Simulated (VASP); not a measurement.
# Si (P6/mmm) in VASP: further runs

One crystal, Si, is run at these levels: PBE+TS-HI, RPBE+D4, PBE+D3, PBE; tasks: optical spectrum, density of states, Wannier functions by SCDM.

Program: VASP 6.6.1. These are calculated values, not measurements. Logs are shortened: lines on timing, memory, paths and dates and some standing lists are left out, and cuts for length are marked.

**1. The crystal as given**

Symmetry: P6/mmm, No. 191, hexagonal system. Conventional cell: a = 2.621 Å, b = 2.621 Å, c = 2.466 Å, α = 90.00°, β = 90.00°, γ = 120.00°. Around Si (site symmetry 6/mmm) lie 8 Si at 2.47 to 2.62 Å.

This isn't the form of Si at room conditions, which is diamond.

**2. Optical spectrum, PBE+TS-HI (cell strained at random at fixed volume)**

Contents of INCAR:

```
SYSTEM = Si
PREC = Accurate
ENCUT = 520
EDIFF = 1E-6
ISMEAR = -1
SIGMA = 0.02
LREAL = .False.
LASPH = .True.
NELM = 60
ALGO = Fast
ISIF = 2
LWAVE = .False.
LCHARG = .False.
GGA = PE
IVDW = 21
LOPTICS = .True.
NBANDS = 50
NEDOS = 1000
CSHIFT = 0.05
```

Contents of KPOINTS:

```
regular mesh
0
Gamma
  12 12 11
  0 0 0
```

Contents of POSCAR:

```
Si
1.0
    2.6093660000     -0.0052060000     -0.0918910000
   -1.3091920000      2.3179010000      0.0382680000
   -0.0864850000     -0.0083430000      2.4309610000
Si
1
Direct
    0.0000000000      0.0000000000      0.0000000000
```

Potentials or basis: VASP PAW PBE potentials, release 64 (Si).

On the command line:

```console
$ cat potpaw_PBE.64/Si/POTCAR > POTCAR
$ mpirun -np 1 vasp_std > vasp.out
```

OUTCAR:

```text
SYSTEM = Si
   PREC = Accurate
   ENCUT = 520
   EDIFF = 1E-6
   ISMEAR = -1
   LREAL = .False.
   LASPH = .True.
   NELM = 60
   ISIF = 2
   GGA = PE
   IVDW = 21
  IVDW =  21

 ion  position               nearest neighbor table
   1  0.000  0.000  0.000-

  LATTYP: Found a triclinic cell.
 ALAT       =     3.6719474714
 B/A-ratio  =     1.0055178274
 C/A-ratio  =     1.2610829201
 COS(alpha) =     0.0016934526
 COS(beta)  =     0.6336036048
 COS(gamma) =     0.7386076941

  Lattice vectors:

 A1 = (  -1.3866590000,  -2.3210380000,   2.4845840000)
 A2 = (  -2.6958510000,  -0.0031370000,   2.5228520000)
 A3 = (   0.0090180000,  -4.6305960000,   0.0153550000)

Analysis of symmetry for initial positions (statically):
=====================================================================
 Subroutine PRICEL returns:
 Original cell was already a primitive cell.

 Routine SETGRP: Setting up the symmetry group for a
 triclinic supercell.

 Subroutine GETGRP returns: Found  2 space group operations
 (whereof  2 operations were pure point group operations)
 out of a pool of  2 trial point group operations.

The static configuration has the point symmetry S_2 .

Analysis of symmetry for dynamics (positions and initial velocities):
=====================================================================
 Subroutine PRICEL returns:
[... 590 lines left out ...]
  --------------------------------------------------------------------------------------
  -------------------------------------------------------------------------------------
  Total      -0.36225    -0.44515     0.33535    -0.02214     0.04601     0.46340
  in kB     -39.56853   -48.62406    36.63060    -2.41852     5.02514    50.61688
  external pressure =      -17.19 kB  Pullay stress =        0.00 kB

 VOLUME and BASIS-vectors are now :
 -----------------------------------------------------------------------------
  energy-cutoff  :      520.00
  volume of cell :       14.67
      direct lattice vectors                 reciprocal lattice vectors
     2.609366000 -0.005206000 -0.091891000     0.384174811  0.216750884  0.014411466
    -1.309192000  2.317901000  0.038268000     0.000915074  0.431916650  0.001514883
    -0.086485000 -0.008343000  2.430961000     0.014507509  0.001394045  0.411880862

 POSITION                                       TOTAL-FORCE (eV/Angst)
 -----------------------------------------------------------------------------------
      0.00000      0.00000      0.00000         0.000000     -0.000000      0.000000
 -----------------------------------------------------------------------------------
    total drift:                                0.000000      0.000000      0.000000

  FREE ENERGIE OF THE ION-ELECTRON SYSTEM (eV)
  ---------------------------------------------------
  free  energy   TOTEN  =        -5.4348253135 eV

  energy  without entropy=       -5.4343383623  energy(sigma->0) =       -5.43458184

 electrical conductivity sigma (Mega S m-1) (frequency dependency in vasprun.xml)
  --------------------------------------------------------------------------------------
       0.345       0.169       0.060
       0.169       0.437       0.011
       0.060       0.011       0.202

  frequency dependent IMAGINARY DIELECTRIC FUNCTION (independent particle, no local field effects) density-density
     E(ev)      X         Y         Z        XY        YZ        ZX
  --------------------------------------------------------------------------------------------------------------
     0.00000    -0.00000    -0.00000    -0.00000    -0.00000     0.00000     0.00000
     1.57703    24.09373    22.22249     8.13222    -1.13609     6.35430     2.34735
     3.15407    23.73401    22.14275    33.14324    -0.28939     0.98882    -9.57478
     4.73110     2.77424     4.43830     6.35788    -0.33189    -0.41634     1.46506
     6.30813     1.91284     2.21538     4.05967    -0.01269     0.19423     0.89689
     7.88517     0.71399     0.59708     1.37051    -0.05658     0.10959     0.19997
[... 92 lines left out ...]
   154.54930     0.00000     0.00000     0.00000     0.00000     0.00000     0.00000
   156.12634     0.00000     0.00000     0.00000     0.00000     0.00000     0.00000

  frequency dependent      REAL DIELECTRIC FUNCTION (independent particle, no local field effects) density-density
     E(ev)        X           Y           Z          XY          YZ          ZX
  --------------------------------------------------------------------------------------------------------------
     0.00000    21.56840    25.56497    24.29405    -0.07512     0.07407     0.28490
     1.57703    20.25520    33.00548    37.24547    -0.22965    -1.88815    -6.90335
     3.15407    -6.65479   -15.96959    -7.71951     0.53321     1.10959     1.85438
     4.73110    -5.31716    -6.44863    -8.61206     0.01472    -0.38371    -1.46629
     6.30813    -3.49529    -3.58324    -5.44079    -0.01785     0.06148    -0.03700
     7.88517    -1.49517    -1.72805    -3.09552     0.03057    -0.01277    -0.22994
[... 92 lines left out ...]
   154.54930     0.99278     0.99220     0.98950     0.00005     0.00004     0.00022
   156.12634     0.99293     0.99236     0.98972     0.00005     0.00003     0.00021

  frequency dependent IMAGINARY DIELECTRIC FUNCTION (independent particle, no local field effects) current-current
     E(ev)      X         Y         Z        XY        YZ        ZX
  --------------------------------------------------------------------------------------------------------------
     0.00000     0.00000     0.00000     0.00000     0.01055     0.11213     0.27407
     1.57703    24.05560    23.18389     8.55470    -1.02801     5.70732     1.65968
     3.15407    23.52061    22.08300    32.96481    -0.21211     0.98615    -9.94570
     4.73110     2.76431     4.45029     6.33266    -0.28862    -0.37767     1.66245
     6.30813     1.90823     2.21794     4.03710     0.00386     0.18991     0.93320
     7.88517     0.71535     0.59792     1.37256    -0.05925     0.08210     0.23866
[... 92 lines left out ...]
   154.54930     0.00000     0.00000     0.00000    -0.00000    -0.00000    -0.00000
   156.12634     0.00000     0.00000     0.00000    -0.00000    -0.00000    -0.00000

  frequency dependent      REAL DIELECTRIC FUNCTION (independent particle, no local field effects) current-current
     E(ev)        X           Y           Z          XY          YZ          ZX
  --------------------------------------------------------------------------------------------------------------
     0.00000    21.74966    26.01407    24.49775     0.00344     0.15933     0.36250
     1.57703    18.37311    31.13338    36.66953    -0.19841    -2.19662    -7.02786
     3.15407    -7.55027   -16.88921    -9.07406     0.53024     1.08048     2.23365
     4.73110    -5.39763    -6.60083    -8.80474     0.01879    -0.38102    -1.50344
     6.30813    -3.53917    -3.64479    -5.53974    -0.02273     0.05076    -0.05588
     7.88517    -1.50541    -1.74837    -3.12150     0.02929    -0.01552    -0.23287
[... 92 lines left out ...]
   154.54930     0.99278     0.99217     0.98950     0.00004     0.00003     0.00022
   156.12634     0.99293     0.99234     0.98971     0.00004     0.00003     0.00021
```

OSZICAR:

```text
N       E                     dE             d eps       ncg     rms          rms(c)
DAV:   1     0.818947025978E+01    0.81895E+01   -0.13722E+03 79636   0.611E+01
DAV:   2    -0.492307501969E+01   -0.13113E+02   -0.12487E+02 99020   0.222E+01
DAV:   3    -0.510260035860E+01   -0.17953E+00   -0.17844E+00 96392   0.230E+00
DAV:   4    -0.510265526944E+01   -0.54911E-04   -0.54905E-04 92468   0.351E-02
DAV:   5    -0.510265527376E+01   -0.43186E-08   -0.45880E-08 95438   0.367E-04    0.301E+00
RMM:   6    -0.509608578226E+01    0.65695E-02   -0.18702E-04 81973   0.225E-02    0.173E+00
RMM:   7    -0.509229325560E+01    0.37925E-02   -0.51030E-04 86974   0.370E-02    0.143E-01
RMM:   8    -0.509226113931E+01    0.32116E-04   -0.14725E-05 93650   0.644E-03    0.156E-02
RMM:   9    -0.509225853798E+01    0.26013E-05   -0.34927E-07 96136   0.102E-03    0.160E-02
RMM:  10    -0.509225789609E+01    0.64189E-06   -0.24803E-08 83255   0.264E-04
   1 F= -.54348253E+01 E0= -.54345818E+01  d E =-.486951E-03
 imaginary and real dielectric function
```

Wall time 4.3 min (1 thread of AMD EPYC 7R13 (Zen 3), shared host); peak memory 0.45 GiB.

Results:

| Property | Result |
| --- | --- |
| Free energy | -5.4348 eV |
| Pressure | -1.7 GPa |
| Band gap on the k mesh | none (metal or under the smearing width) |
| Dispersion energy per atom | -0.343 eV |

Dielectric function (mean over the directions given):
```
energy (eV)  real part  imaginary part
       0.32      24.51            0.00
       0.95      32.79            9.00
       1.58      30.17           18.15
       2.21      13.53          103.17
       3.00      -5.89           23.02
       3.63      -7.00           14.25
       4.26      -7.36            8.85
       4.89      -5.99            6.01
       5.68      -4.32            3.47
       6.31      -4.17            2.73
       6.94      -3.28            1.45
       7.73      -2.19            1.30
       8.36      -1.93            0.86
       8.99      -1.44            0.57
       9.62      -1.15            0.46
      10.41      -0.81            0.39
      11.04      -0.57            0.34
      11.67      -0.41            0.35
      12.30      -0.29            0.19
      13.09      -0.15            0.18
      13.72      -0.02            0.18
      14.35       0.05            0.13
      15.14       0.16            0.13
      15.77       0.24            0.09
      16.40       0.30            0.06
      17.03       0.35            0.07
      17.82       0.41            0.07
      18.45       0.44            0.07
      19.08       0.48            0.05
      19.87       0.52            0.04
```

Caveat: spectra need much finer meshes, so this one isn't converged; independent-particle spectra lack excitons; the intraband (Drude) part of a metal's response may be missing; pairwise dispersion overbinds metals, which lowers pressure and volume.

**3. Density of states, RPBE+D4 (cell strained at random at fixed volume)**

Contents of run.py:

```python
from ase.calculators.vasp import Vasp
from ase.dft.dos import DOS
from ase.io import read

atoms = read('Si.cif')
calc = Vasp(
    directory='calc',
    xc='rpbe',
    pp='PBE',
    setups='recommended',
    pp_version='54',
    prec='Accurate',
    encut=520,
    ediff=1e-07,
    ismear=-1,
    sigma=0.05,
    lreal=False,
    lasph=True,
    nelm=60,
    algo='Normal',
    isif=2,
    lwave=False,
    lcharg=False,
    ivdw=13,
    lorbit=10,
    kpts=[11, 12, 11],
    gamma=True,
)
atoms.calc = calc

print('energy (eV):', atoms.get_potential_energy())
print('free energy (eV):', atoms.get_potential_energy(force_consistent=True))
print('forces (eV/A):')
print(atoms.get_forces())
print('stress (eV/A^3, Voigt):', atoms.get_stress())
print('Fermi level (eV):', calc.get_fermi_level())
dos = DOS(calc, width=0.1, window=(-10, 10), npts=301)
print('E - E_F (eV), DOS (1/eV)')
for e, g in zip(dos.get_energies(), dos.get_dos()):
    print(f'{e:8.3f} {g:10.4f}')
```

Contents of Si.cif:

```cif
data_Si
_cell_length_a 2.65190812
_cell_length_b 2.57602732
_cell_length_c 2.48561067
_cell_angle_alpha 91.09088546
_cell_angle_beta 88.66790452
_cell_angle_gamma 120.22087297
_space_group_name_H-M_alt 'P1'
_space_group_name_Hall 'P 1'
_space_group_IT_number 1
loop_
_space_group_symop_operation_xyz
'x,y,z'
loop_
_atom_site_label
_atom_site_type_symbol
_atom_site_symmetry_multiplicity
_atom_site_Wyckoff_symbol
_atom_site_fract_x
_atom_site_fract_y
_atom_site_fract_z
_atom_site_occupancy
Si1 Si 1 a 0.0199370000 0.0080470000 -0.0069810000 1
```

Potentials or basis: VASP PAW PBE potentials, release 54 (Si).

On the command line:

```console
$ python run.py
```

Wall time 37 s (1 thread of AMD EPYC 7R13 (Zen 3), shared host); peak memory 0.14 GiB.

Results (log left out):

```
Free energy                                           : -5.7304 eV
Pressure                                              : -5.1 GPa
Band gap on the k mesh                                : none (metal or under the smearing width)
Valence electrons inside the program's atomic spheres : Si 1.61
Dispersion energy per atom                            : -0.911 eV
```

Stress tensor (GPa, compression positive):
```
-4.95 -0.66 -1.92
-0.66 -3.44  1.05
-1.92  1.05 -6.97
```

Levels at points of the mesh, in eV from the Fermi level:
```csv
k point,band 1,band 2,band 3,band 4,band 5
"(0.00, 0.00, 0.00)",-14.12,7.34,7.72,10.31,11.05
"(0.00, 0.50, 0.00)",-7.19,-6.69,4.73,6.18,12.97
```

States per cell in windows of 0.5 eV (zero at the Fermi level; states under -8 eV left out):
| from (eV) | total | Si1_p | Si1_s | Si1_d |
| --- | --- | --- | --- | --- |
| -8.0 | 0.13 | 0.01 | 0.04 | 0.00 |
| -7.5 | 0.11 | 0.01 | 0.03 | 0.00 |
| -7.0 | 0.17 | 0.03 | 0.04 | 0.00 |
| -6.5 | 0.13 | 0.02 | 0.03 | 0.00 |
| -6.0 | 0.14 | 0.03 | 0.03 | 0.00 |
| -5.5 | 0.21 | 0.05 | 0.03 | 0.00 |
| -5.0 | 0.13 | 0.03 | 0.02 | 0.00 |
| -4.5 | 0.17 | 0.04 | 0.02 | 0.00 |
| -4.0 | 0.23 | 0.06 | 0.03 | 0.00 |
| -3.5 | 0.18 | 0.05 | 0.02 | 0.00 |
| -3.0 | 0.24 | 0.07 | 0.02 | 0.00 |
| -2.5 | 0.20 | 0.06 | 0.02 | 0.00 |
| -2.0 | 0.20 | 0.07 | 0.01 | 0.00 |
| -1.5 | 0.25 | 0.08 | 0.02 | 0.00 |
| -1.0 | 0.18 | 0.05 | 0.02 | 0.00 |
| -0.5 | 0.17 | 0.05 | 0.01 | 0.00 |
| 0.0 | 0.18 | 0.05 | 0.02 | 0.00 |
| 0.5 | 0.18 | 0.05 | 0.02 | 0.00 |
| 1.0 | 0.17 | 0.05 | 0.01 | 0.00 |
| 1.5 | 0.27 | 0.07 | 0.03 | 0.00 |
| 2.0 | 0.16 | 0.04 | 0.01 | 0.00 |
| 2.5 | 0.25 | 0.06 | 0.03 | 0.00 |
| 3.0 | 0.21 | 0.05 | 0.03 | 0.00 |
| 3.5 | 0.22 | 0.05 | 0.02 | 0.00 |
| 4.0 | 0.29 | 0.07 | 0.03 | 0.00 |
| 4.5 | 0.24 | 0.06 | 0.02 | 0.00 |
| 5.0 | 0.21 | 0.05 | 0.02 | 0.00 |
| 5.5 | 0.28 | 0.07 | 0.03 | 0.00 |
| 6.0 | 0.28 | 0.08 | 0.02 | 0.00 |
| 6.5 | 0.27 | 0.08 | 0.02 | 0.00 |
| 7.0 | 0.32 | 0.09 | 0.02 | 0.00 |
| 7.5 | 0.24 | 0.07 | 0.01 | 0.00 |

Caveat: the PAW data sets were made with another functional, which shifts forces and pressure a little; pairwise dispersion overbinds metals, which lowers pressure and volume.

(Continued in part 2 of 3.)

A closer look at the VASP input:

The output of one of the VASP runs behind these results (Si, PBE with IVDW 21, 12×12×11 mesh) holds a warning:

```
You are using a small complex shift. This can yield unreliable
results when the Kramers-Kronig relation is used for systems with
spin-orbit interactions.
Please increase CSHIFT in the INCAR file.
```

CSHIFT = 0.05 is the broadening in the Kramers–Kronig transform that gives the real part of the dielectric function. A very small value can make that transform unreliable, so it is worth a check.

So the calculation was run again with this line in the INCAR, and nothing else changed:

```
CSHIFT = 0.1
```

The warning no longer appears.

|  | first run | second run |
| --- | --- | --- |
| real part of the dielectric function at zero frequency, mean of the diagonal | 23.81 | 23.76 |

The value at zero frequency hardly moves. The peaks, which a larger CSHIFT broadens, aren't compared here.

Both runs used VASP 6.6.1, the later one in a build with local bug fixes. The second took 147 s on one core of an Intel Xeon Platinum 8259CL, on a shared host.
